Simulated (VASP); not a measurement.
# Al3BSb2 (P4/mmm) in VASP: a series of runs

Al3BSb2 is run at these levels: PBE; tasks: single point, relaxation of cell and atoms.

All numbers are computed with VASP 6.6.1; they aren't measurements. Logs are shortened: lines on timing, memory, paths and dates and some standing lists are left out, and cuts for length are marked.

### Step 1. The cell of the first run

Symmetry: P4/mmm, No. 123, tetragonal system. Conventional cell: a = 3.190 Å, b = 3.190 Å, c = 10.891 Å, α = 90.00°, β = 90.00°, γ = 90.00°. Al (site symmetry 4mm) has 5 Al at 2.51 to 3.19 Å and 4 B at 2.58 Å and 4 Sb at 3.11 Å within 3.3 Å. Al (site symmetry 4/mmm) has 8 Sb at 3.05 Å and 4 Al at 3.19 Å within 4.0 Å. Within 3.4 Å of B (site symmetry 4/mmm) lie 8 Al at 2.58 Å and 4 B at 3.19 Å and 2 Sb at 3.40 Å. Within 4.1 Å of Sb (site symmetry 4mm) lie 8 Al at 3.05 to 3.11 Å and 5 Sb at 3.19 to 4.10 Å and 1 B at 3.40 Å.

The cell was built from a structure type or drawn by symmetry, and may not be a known phase.

### Step 2. Single point, PBE

INCAR reads:

```
  PREC = Accurate
  ENCUT = 500
  EDIFF = 1E-6
  ISMEAR = 0
  SIGMA = 0.2
  LREAL = F
  LASPH = T
  NELM = 120
  ALGO = Normal
  ISIF = 2
  LWAVE = F
  LCHARG = F
  GGA = PE
  NBANDS = 20
  GGA_COMPAT = F
```

KPOINTS reads:

```
regular mesh
0
Gamma
  5 5 2
```

POSCAR reads:

```
Al3BSb2
1.0
    3.1898887282      0.0000000000      0.0000000000
    0.0000000000      3.1898887282      0.0000000000
    0.0000000000      0.0000000000     10.8912012959
Al B Sb
3 1 2
Direct
    0.5000000000      0.5000000000      0.1152540616
    0.5000000000      0.5000000000      0.5000000000
    0.5000000000      0.5000000000      0.8847459384
    0.0000000000      0.0000000000      0.0000000000
    0.0000000000      0.0000000000      0.3119884404
    0.0000000000      0.0000000000      0.6880115596
```

Potentials or basis: VASP PAW PBE potentials, release 64 (Al, B, Sb).

The run is started by

```
$ cat potpaw_PBE.64/Al/POTCAR potpaw_PBE.64/B/POTCAR potpaw_PBE.64/Sb/POTCAR > POTCAR
$ mpirun -np 1 vasp_std > vasp.out
```

OUTCAR:

```text
PREC = Accurate
   ENCUT = 500
   EDIFF = 1E-6
   ISMEAR = 0
   LREAL = F
   LASPH = T
   NELM = 120
   ISIF = 2
   GGA = PE

 ion  position               nearest neighbor table
   1  0.500  0.500  0.115-   3 2.51   4 2.58   4 2.58   4 2.58   4 2.58   5 3.11   5 3.11   5 3.11
                             5 3.11
   2  0.500  0.500  0.500-   5 3.05   6 3.05   5 3.05   6 3.05   5 3.05   6 3.05   5 3.05   6 3.05

   3  0.500  0.500  0.885-   1 2.51   4 2.58   4 2.58   4 2.58   4 2.58   6 3.11   6 3.11   6 3.11
                             6 3.11
   4  0.000  0.000  0.000-   1 2.58   3 2.58   1 2.58   3 2.58   1 2.58   3 2.58   1 2.58   3 2.58

   5  0.000  0.000  0.312-   2 3.05   2 3.05   2 3.05   2 3.05   1 3.11   1 3.11   1 3.11   1 3.11

   6  0.000  0.000  0.688-   2 3.05   2 3.05   2 3.05   2 3.05   3 3.11   3 3.11   3 3.11   3 3.11

  LATTYP: Found a simple tetragonal cell.
 ALAT       =     3.1898887282
 C/A-ratio  =     3.4142887806

  Lattice vectors:

 A1 = (   3.1898887282,   0.0000000000,   0.0000000000)
 A2 = (   0.0000000000,   3.1898887282,   0.0000000000)
 A3 = (   0.0000000000,   0.0000000000,  10.8912012959)

Analysis of symmetry for initial positions (statically):
=====================================================================
 Subroutine PRICEL returns:
 Original cell was already a primitive cell.

 Routine SETGRP: Setting up the symmetry group for a
 simple tetragonal supercell.

 Subroutine GETGRP returns: Found 16 space group operations
 (whereof 16 operations were pure point group operations)
 out of a pool of 16 trial point group operations.

The static configuration has the point symmetry D_4h.

Analysis of symmetry for dynamics (positions and initial velocities):
=====================================================================
 Subroutine PRICEL returns:
 Original cell was already a primitive cell.

 Routine SETGRP: Setting up the symmetry group for a
 simple tetragonal supercell.

 Subroutine GETGRP returns: Found 16 space group operations
 (whereof 16 operations were pure point group operations)
 out of a pool of 16 trial point group operations.

The dynamic configuration has the point symmetry D_4h.

 Subroutine INISYM returns: Found 16 space group operations
 (whereof 16 operations are pure point group operations),
 and found     1 'primitive' translations

----------------------------------------------------------------------------------------

                                     Primitive cell
[... 89 lines left out ...]
   NSW    =      0    number of steps for IOM
   IBRION =     -1    ionic relax: 0-MD 1-quasi-New 2-CG
   NFREE  =      0    steps in history (QN), initial steepest desc. (CG)
   ISIF   =      2    stress and relaxation
   ISYM   =      2    0-nonsym 1-usesym 2-fastsym
   POTIM  = 0.5000    time-step for ionic-motion
   TEBEG  =    0.0;   TEEND  =   0.0 temperature during run
   PSTRESS=    0.0 pullay stress
   NELECT =      22.0000    total number of electrons
   NUPDOWN=      -1.0000    fix difference up-down
   EMIN   =  10.00;   EMAX   =-10.00  energy-range for DOS
   EFERMI =   0.00;   METHOD = LEGACY
   ISMEAR =     0;   SIGMA  =   0.20  broadening in eV -4-tet -1-fermi 0-gaus
   EFERMI_NEDOS =   21; number of points for ismear=-14 and -15
   IALGO  =     38    algorithm
   IMIX   =      4    mixing-type and parameters
     AMIX     =   0.40;   BMIX     =  1.00
     AMIX_MAG =   1.60;   BMIX_MAG =  1.00
  volume/ion in A,a.u.               =      18.47       124.64
  Fermi-wavevector in a.u.,A,eV,Ry     =   0.955007  1.804702 12.409048  0.912039
  Thomas-Fermi vector in A             =   2.083806
   LORBIT       =      0    0 simple, 1 ext, 2 COOP (PROOUT), +10 PAW based schemes
   GGA     = PE    functional components
   LHFCALC =     F    Hartree Fock is set to
   AEXX    =    0.0000 exact exchange contribution
   IVDW    =     0    specifies the selected vdW correction
   LEPSILON=     F    determine dielectric tensor
   LRPA    =     F    only Hartree local field effects (RPA)
 non-spin polarized calculation
 Gauss-broadening in eV      SIGMA  =   0.20
  energy-cutoff  :      500.00
  volume of cell :      110.82
 maximum number of plane-waves:      2838
 NGX is ok and might be reduce to    24
   NGX = 11   NGY = 11   NGZ = 39

 number of electron      22.0000000 magnetization

 Free energy of the ion-electron system (eV)
  ---------------------------------------------------
  ext. energy  EPLUGINS =         0.00000000
  ---------------------------------------------------
  free energy    TOTEN  =       -23.27359389 eV

  energy without entropy =      -23.22809441  energy(sigma->0) =      -23.25084415

 E-fermi :   8.1134     XC(G=0): -10.3739

 val. band max:        8.0943202149   @ k =   0.4000   0.2000   0.5000
 cond. band min:       8.1610721747   @ k =   0.4000   0.4000   0.5000
 fundamental gap:      0.0667519598
 Fermi energy:         8.1133696276

 k-point     1 :       0.0000    0.0000    0.0000
  band No.  band energies     occupation
      1      -4.5781      2.00000
      2      -3.9273      2.00000
      3      -2.2444      2.00000
      4       1.2729      2.00000
      5       1.5720      2.00000
      6       6.7473      2.00000
[... 265 lines left out ...]
     19      10.8224      0.00000
     20      11.5441      0.00000

------------------------ aborting loop because EDIFF is reached ----------------------------------------

  FORCE on cell =-STRESS in cart. coord.  units (eV):
  Direction    XX          YY          ZZ          XY          YZ          ZX
  --------------------------------------------------------------------------------------
  -------------------------------------------------------------------------------------
  Total        0.3297820      0.3297820      0.2518502      0.0000000      0.0000000      0.0000000
  in kB        4.7677194      4.7677194      3.6410450      0.0000000      0.0000000      0.0000000
  external PRESSURE =       4.3921612 kB  Pullay stress =       0.0000000 kB

 VOLUME and BASIS-vectors are now :
 -----------------------------------------------------------------------------
  energy-cutoff  :      500.00
  volume of cell :      110.82
      direct lattice vectors                 reciprocal lattice vectors
     3.189888728  0.000000000  0.000000000     0.313490559  0.000000000  0.000000000
     0.000000000  3.189888728  0.000000000     0.000000000  0.313490559  0.000000000
     0.000000000  0.000000000 10.891201296     0.000000000  0.000000000  0.091817236

 POSITION                                       TOTAL-FORCE (eV/Angst)
 -----------------------------------------------------------------------------------
      1.59494      1.59494      1.25526         0.000000     -0.000000     -0.029462
      1.59494      1.59494      5.44560         0.000000      0.000000     -0.000000
      1.59494      1.59494      9.63595        -0.000000     -0.000000      0.029462
      0.00000      0.00000      0.00000         0.000000      0.000000     -0.000000
      0.00000      0.00000      3.39793         0.000000     -0.000000     -0.053492
      0.00000      0.00000      7.49327         0.000000      0.000000      0.053492
 -----------------------------------------------------------------------------------
    total drift:                               -0.000000      0.000000      0.000000

  FREE ENERGIE OF THE ION-ELECTRON SYSTEM (eV)
  ---------------------------------------------------
  free  energy   TOTEN  =       -23.2735938928 eV

  energy  without entropy=      -23.2280944059  energy(sigma->0) =      -23.25084415
```

OSZICAR:

```text
N       E                     dE             d eps       ncg     rms          rms(c)
DAV:   1     0.491573619296E+02    0.49157E+02   -0.77661E+03   480   0.876E+02
DAV:   2    -0.198923414657E+02   -0.69050E+02   -0.65608E+02   560   0.129E+02
DAV:   3    -0.244588983995E+02   -0.45666E+01   -0.44069E+01   652   0.321E+01
DAV:   4    -0.245212477879E+02   -0.62349E-01   -0.62151E-01   588   0.396E+00
DAV:   5    -0.245220616992E+02   -0.81391E-03   -0.81386E-03   596   0.537E-01    0.576E+00
DAV:   6    -0.237077060458E+02    0.81436E+00   -0.14767E+01   612   0.127E+01    0.347E+00
DAV:   7    -0.232924787039E+02    0.41523E+00   -0.27225E+00   576   0.591E+00    0.176E+00
DAV:   8    -0.232789463951E+02    0.13532E-01   -0.21072E-01   560   0.208E+00    0.779E-01
DAV:   9    -0.232742610458E+02    0.46853E-02   -0.11221E-02   592   0.550E-01    0.177E-01
DAV:  10    -0.232736218476E+02    0.63920E-03   -0.22691E-03   600   0.183E-01    0.704E-02
DAV:  11    -0.232736411503E+02   -0.19303E-04   -0.82032E-04   596   0.117E-01    0.399E-02
DAV:  12    -0.232735982106E+02    0.42940E-04   -0.84301E-05   560   0.387E-02    0.130E-02
DAV:  13    -0.232735942306E+02    0.39800E-05   -0.15174E-05   608   0.168E-02    0.511E-03
DAV:  14    -0.232735938928E+02    0.33779E-06   -0.93936E-07   344   0.462E-03
   1 F= -.23273594E+02 E0= -.23250844E+02  d E =-.454995E-01
```

stdout:

```text
POSCAR found type information on POSCAR AlB Sb
 POSCAR found :  3 types and       6 ions
 scaLAPACK will be used
 LDA part: xc-table for (Slater+PW92), standard interpolation
 POSCAR, INCAR and KPOINTS ok, starting setup
 FFT: planning ... GRIDC
 FFT: planning ... GRID_SOFT
 FFT: planning ... GRID
 WAVECAR not read
 entering main loop
```

Run time: 32 s. Hardware: 1 thread of Intel Xeon 8259CL, shared host; peak memory 0.21 GiB.

Results:

```
Free energy            : -23.2736 eV
Pressure               : 0.4 GPa
Largest force          : 0.053 eV/Å
Band gap on the k mesh : zero (bands 11 and 12 overlap by 3.30 eV)
```

Forces in eV/Å, atoms in the order of the input:
```
Al   0.000  0.000 -0.029
Al   0.000  0.000  0.000
Al   0.000  0.000  0.029
B    0.000  0.000  0.000
Sb   0.000  0.000 -0.053
Sb   0.000  0.000  0.053
```

Caveat: the k points lie up to 0.39 Å⁻¹ apart, too coarse for converged energies and pressures of a metal; spin-orbit coupling is left out, which moves the levels of the heavy elements.

### Step 3. Single point, PBE

This run uses another cell than the first one, of 21.69 Å³/atom.

INCAR reads:

```
PREC     = Accurate       # precision mode
ENCUT    = 500            # plane-wave cutoff, eV
EDIFF    = 1E-6           # SCF threshold, eV
ISMEAR   = 0              # smearing method
SIGMA    = 0.2            # smearing width, eV
LREAL    = F              # projectors in reciprocal space
LASPH    = T              # aspherical terms in the spheres
NELM     = 120            # most SCF steps
ALGO     = Normal         # electronic algorithm
ISIF     = 2              # what is computed and relaxed
LWAVE    = F              # write WAVECAR
LCHARG   = F              # write CHGCAR
GGA      = PE             # functional
NBANDS   = 20             # bands
GGA_COMPAT= F
```

KPOINTS reads:

```
regular mesh
0
Gamma
  4 4 3
```

POSCAR reads:

```
Al3BSb2
1.0
    4.8547692062      0.0000000000      0.0000000000
    0.0000000000      4.8547692062      0.0000000000
    0.0000000000      0.0000000000      5.5206327551
Al B Sb
3 1 2
Direct
    0.5000000000      0.0000000000      0.0000000000
    0.0000000000      0.5000000000      0.0000000000
    0.0000000000      0.0000000000      0.0000000000
    0.5000000000      0.5000000000      0.0000000000
    0.5000000000      0.5000000000      0.5000000000
    0.0000000000      0.0000000000      0.5000000000
```

Potentials or basis: VASP PAW PBE potentials, release 64 (Al, B, Sb).

The run is started by

```
$ cat potpaw_PBE.64/Al/POTCAR potpaw_PBE.64/B/POTCAR potpaw_PBE.64/Sb/POTCAR > POTCAR
$ mpirun -np 1 vasp_std > vasp.out
```

Run time: 41 s. Hardware: 1 thread of Intel Xeon 8259CL, shared host; peak memory 0.23 GiB.

Results (log left out):

| Item | Value |
| --- | --- |
| Free energy | -22.0314 eV |
| Pressure | 0.0 GPa |
| Band gap on the k mesh | zero (bands 11 and 12 overlap by 2.55 eV) |

Stress tensor (GPa, compression positive):
```
-0.04  0.00  0.00
 0.00 -0.04  0.00
 0.00  0.00  0.14
```

Levels at points of the mesh, in eV from the Fermi level:
```tsv
k point	band 8	band 9	band 10	band 11	band 12	band 13
(0.00, 0.00, 0.00)	-2.53	-1.85	-1.00	-1.00	0.31	0.31
(0.50, 0.00, 0.00)	-2.85	-2.67	-2.26	0.45	0.75	0.85
(0.50, 0.50, 0.00)	-3.07	-2.46	-2.46	0.19	0.19	1.81
```

Caveat: the k points lie up to 0.38 Å⁻¹ apart, too coarse for converged energies and pressures of a metal; spin-orbit coupling is left out, which moves the levels of the heavy elements.

### Step 4. Relaxation of cell and atoms, PBE

This run uses another cell than the first one, of 17.97 Å³/atom.

INCAR reads:

```
PREC = Accurate
ENCUT = 500
EDIFF = 1E-7
ISMEAR = 0
SIGMA = 0.2
LREAL = F
LASPH = T
NELM = 120
ALGO = Normal
ISIF = 3
LWAVE = F
LCHARG = F
GGA = PE
IBRION = 2
NSW = 36
EDIFFG = -0.08
GGA_COMPAT = F
NELMIN = 4
```

KPOINTS reads:

```
Automatic mesh
0
Gamma
  5 5 2
```

POSCAR reads:

```
Al3BSb2
1.0
    3.3039297300      0.0000000000      0.0000000000
    0.0000000000      3.3039297300      0.0000000000
    0.0000000000      0.0000000000      9.8777859300
Al B Sb
3 1 2
Direct
    0.5000000000      0.5000000000      0.1837450000
    0.5000000000      0.5000000000      0.5000000000
    0.5000000000      0.5000000000      0.8162550000
    0.0000000000      0.0000000000      0.0000000000
    0.0000000000      0.0000000000      0.3342649900
    0.0000000000      0.0000000000      0.6657350100
```

Potentials or basis: VASP PAW PBE potentials, release 64 (Al, B, Sb).

The run is started by

```
$ cat potpaw_PBE.64/Al/POTCAR potpaw_PBE.64/B/POTCAR potpaw_PBE.64/Sb/POTCAR > POTCAR
$ mpirun -np 1 vasp_std > vasp.out
```

OUTCAR:

```text
PREC = Accurate
   ENCUT = 500
   EDIFF = 1E-7
   ISMEAR = 0
   LREAL = F
   LASPH = T
   NELM = 120
   ISIF = 3
   GGA = PE
   IBRION = 2
   NSW = 36
   EDIFFG = -0.08
   NELMIN = 4

 ion  position               nearest neighbor table
   1  0.500  0.500  0.184-   5 2.77   5 2.77   5 2.77   5 2.77   2 3.12
   2  0.500  0.500  0.500-   5 2.85   6 2.85   5 2.85   6 2.85   5 2.85   6 2.85   5 2.85   6 2.85
                             1 3.12   3 3.12
   3  0.500  0.500  0.816-   6 2.77   6 2.77   6 2.77   6 2.77   2 3.12
   4  0.000  0.000  0.000-
   5  0.000  0.000  0.334-   1 2.77   1 2.77   1 2.77   1 2.77   2 2.85   2 2.85   2 2.85   2 2.85
                             6 3.27
   6  0.000  0.000  0.666-   3 2.77   3 2.77   3 2.77   3 2.77   2 2.85   2 2.85   2 2.85   2 2.85
                             5 3.27

  LATTYP: Found a simple tetragonal cell.
 ALAT       =     3.3039297300
[... 522 lines left out ...]

 number of electron      22.0000000 magnetization

------------------------ aborting loop because EDIFF is reached ----------------------------------------
[... 75 lines left out ...]
--------------------------------------- Ionic step       18  -------------------------------------------

 number of electron      22.0000002 magnetization

 Free energy of the ion-electron system (eV)
  ---------------------------------------------------
  ext. energy  EPLUGINS =         0.00000000
  ---------------------------------------------------
  free energy    TOTEN  =       -23.27509018 eV

  energy without entropy =      -23.22931749  energy(sigma->0) =      -23.25220384

 E-fermi :   8.0258     XC(G=0): -10.3380

 val. band max:        7.9521070532   @ k =   0.4000   0.4000   0.5000
 cond. band min:       8.0332787293   @ k =   0.4000   0.2000   0.5000
 fundamental gap:      0.0811716761
 Fermi energy:         8.0258185651

 k-point     1 :       0.0000    0.0000    0.0000
  band No.  band energies     occupation
      1      -4.6006      2.00000
      2      -3.9933      2.00000
      3      -2.2955      2.00000
      4       1.1977      2.00000
      5       1.4934      2.00000
      6       6.6475      2.00000
      7       7.6237      1.99554
      8       8.7054      0.00000
      9       8.7054      0.00000
     10      10.0681      0.00000
     11      10.0681      0.00000
     12      10.3698      0.00000
     13      10.3698      0.00000
     14      11.1636      0.00000
[... 230 lines left out ...]
  FREE ENERGIE OF THE ION-ELECTRON SYSTEM (eV)
  ---------------------------------------------------
  free  energy   TOTEN  =       -23.2750901805 eV

  energy  without entropy=      -23.2293174943  energy(sigma->0) =      -23.25220384

 reached required accuracy - stopping structural energy minimisation
```

CONTCAR:

```text
Al3BSb2
   1.00000000000000
     3.1967388637073864   -0.0000000000000000   -0.0000000000000000
     0.0000000000000000    3.1967388637073864   -0.0000000000000000
    -0.0000000000000000    0.0000000000000000   10.9417182396792168
  Al              B               Sb
     3     1     2
Direct
     0.5000000000000000    0.5000000000000000    0.1148468224064401
     0.5000000000000000    0.5000000000000000    0.5000000000000000
     0.5000000000000000    0.5000000000000000    0.8851531775935598
     1.0000000000000000    0.0000000000000000    1.0000000000000000
     0.0000000000000000    0.0000000000000000    0.3098156746965287
     0.0000000000000000    1.0000000000000000    0.6901843253034714

  0.00000000E+00  0.00000000E+00  0.00000000E+00
  0.00000000E+00  0.00000000E+00  0.00000000E+00
  0.00000000E+00  0.00000000E+00  0.00000000E+00
  0.00000000E+00  0.00000000E+00  0.00000000E+00
  0.00000000E+00  0.00000000E+00  0.00000000E+00
  0.00000000E+00  0.00000000E+00  0.00000000E+00
```

It took 2.4 min on 1 thread of AMD EPYC 9R45 (Zen 5), shared host; peak memory 0.18 GiB.

What came out:

| Property | Result |
| --- | --- |
| Free energy | -23.2751 eV |
| Relaxed volume | 18.64 Å³/atom |
| Relaxed cell | a = 3.197 Å, b = 3.197 Å, c = 10.942 Å, α = 90.00°, β = 90.00°, γ = 90.00° |
| Space group after relaxing (to 0.1 Å) | P4/mmm (No. 123) |
| Pressure after relaxing | -0.2 GPa |
| Largest force after relaxing | 0.042 eV/Å |
| Band gap on the k mesh | zero (bands 11 and 12 overlap by 3.23 eV) |

Forces in eV/Å, atoms in the order of the input:
```
Al   0.000  0.000 -0.042
Al   0.000  0.000  0.000
Al   0.000  0.000  0.042
B    0.000  0.000  0.000
Sb   0.000  0.000  0.015
Sb   0.000  0.000 -0.015
```

Final structure:
```
Al B Sb
1.0
     3.19674    0.00000    0.00000
     0.00000    3.19674    0.00000
     0.00000    0.00000   10.94172
Al B Sb
3 1 2
Direct
  0.50000 0.50000 0.11485
  0.50000 0.50000 0.50000
  0.50000 0.50000 0.88515
  0.00000 0.00000 0.00000
  0.00000 0.00000 0.30982
  0.00000 0.00000 0.69018
```

Levels at points of the mesh, in eV from the Fermi level:
| k point | band 7 | band 8 | band 9 | band 10 | band 11 | band 12 | band 13 | band 14 |
| --- | --- | --- | --- | --- | --- | --- | --- | --- |
| (0.00, 0.00, 0.00) | -0.40 | 0.68 | 0.68 | 2.04 | 2.04 | 2.34 | 2.34 | 3.14 |
| (0.00, 0.00, 0.50) | 0.71 | 0.71 | 1.78 | 1.78 | 2.01 | 2.67 | 2.67 | 2.75 |

Caveat: the k points lie up to 0.39 Å⁻¹ apart in the final cell, too coarse for converged energies and pressures of a metal; spin-orbit coupling is left out, which moves the levels of the heavy elements; the relaxation stopped at a loose force limit of 0.08 eV/Å, so its end isn't a converged minimum.

### Step 5. The runs side by side

| task | cell | k mesh | gap on the mesh (eV) | pressure (GPa) | largest force (eV/Å) |
| --- | --- | --- | --- | --- | --- |
| single point | a = 3.190, b = 3.190, c = 10.891 Å, 6 atoms, atomic positions A | 5 × 5 × 2 | none | 0.4 | 0.05 |
| single point | a = 4.855, b = 4.855, c = 5.521 Å, 6 atoms, atomic positions B | 4 × 4 × 3 | none | 0.0 | - |
| relaxation of cell and atoms | relaxed from a = 3.304, b = 3.304, c = 9.878 Å, 6 atoms, atomic positions C | 5 × 5 × 2 | none | -0.2 | 0.04 |

Alike in all rows: level PBE; potentials or basis VASP PAW PBE potentials, release 64 (Al, B, Sb); no spin polarisation; cutoff (eV) 500; smearing gaussian 0.2 eV.

Caveats: all runs use coarse meshes; spin-orbit coupling is left out, which moves the levels of the heavy elements; the relaxation stopped at a loose force limit of 0.08 eV/Å, so its end isn't a converged minimum (at least some runs).

Absolute energies hang on the potentials; compare differences alone.

The «fundamental gap» in VASP's log is the distance between the sampled levels on either side of the Fermi energy, which even a metal has on a finite mesh.

Checking the settings:

The output of one of the VASP runs behind these results (Al3BSb2, PBE, 5×5×2 mesh) holds a warning:

```
Your highest band is occupied at some k-points! Unless you are
performing a calculation for an insulator or semiconductor, without
unoccupied bands, you have included TOO FEW BANDS!! Please increase
the parameter NBANDS in file INCAR to ensure that the highest band
is unoccupied at all k-points. It is always recommended to include
a few unoccupied bands to accelerate the convergence of
molecular-dynamics runs (even for insulators or semiconductors),
since the presence of unoccupied bands improves wavefunction
prediction and helps to suppress 'band-crossings'.
```

With 15 bands the highest one wasn't always empty. A run without an empty band can't tell whether further states should be occupied, and if they should, its results are off.

The run was repeated with this line in the INCAR, and nothing else changed:

```
NBANDS = 21
```

The warning no longer appears.

|  | first run | second run |
| --- | --- | --- |
| energy per atom, σ → 0 (eV) | -3.8754 | -3.8754 |
| relaxed volume per atom (Å³) | 18.64 | 18.64 |
| relaxed length of the first cell vector (Å) | 3.197 | 3.197 |
| relaxed length of the third cell vector (Å) | 10.942 | 10.942 |

Here the values hardly move, which could only be known by checking.

Both runs used VASP 6.6.1, the later one in a build with local bug fixes. The second took 150 s on one core of an Intel Xeon 6975P-C, on a shared host.
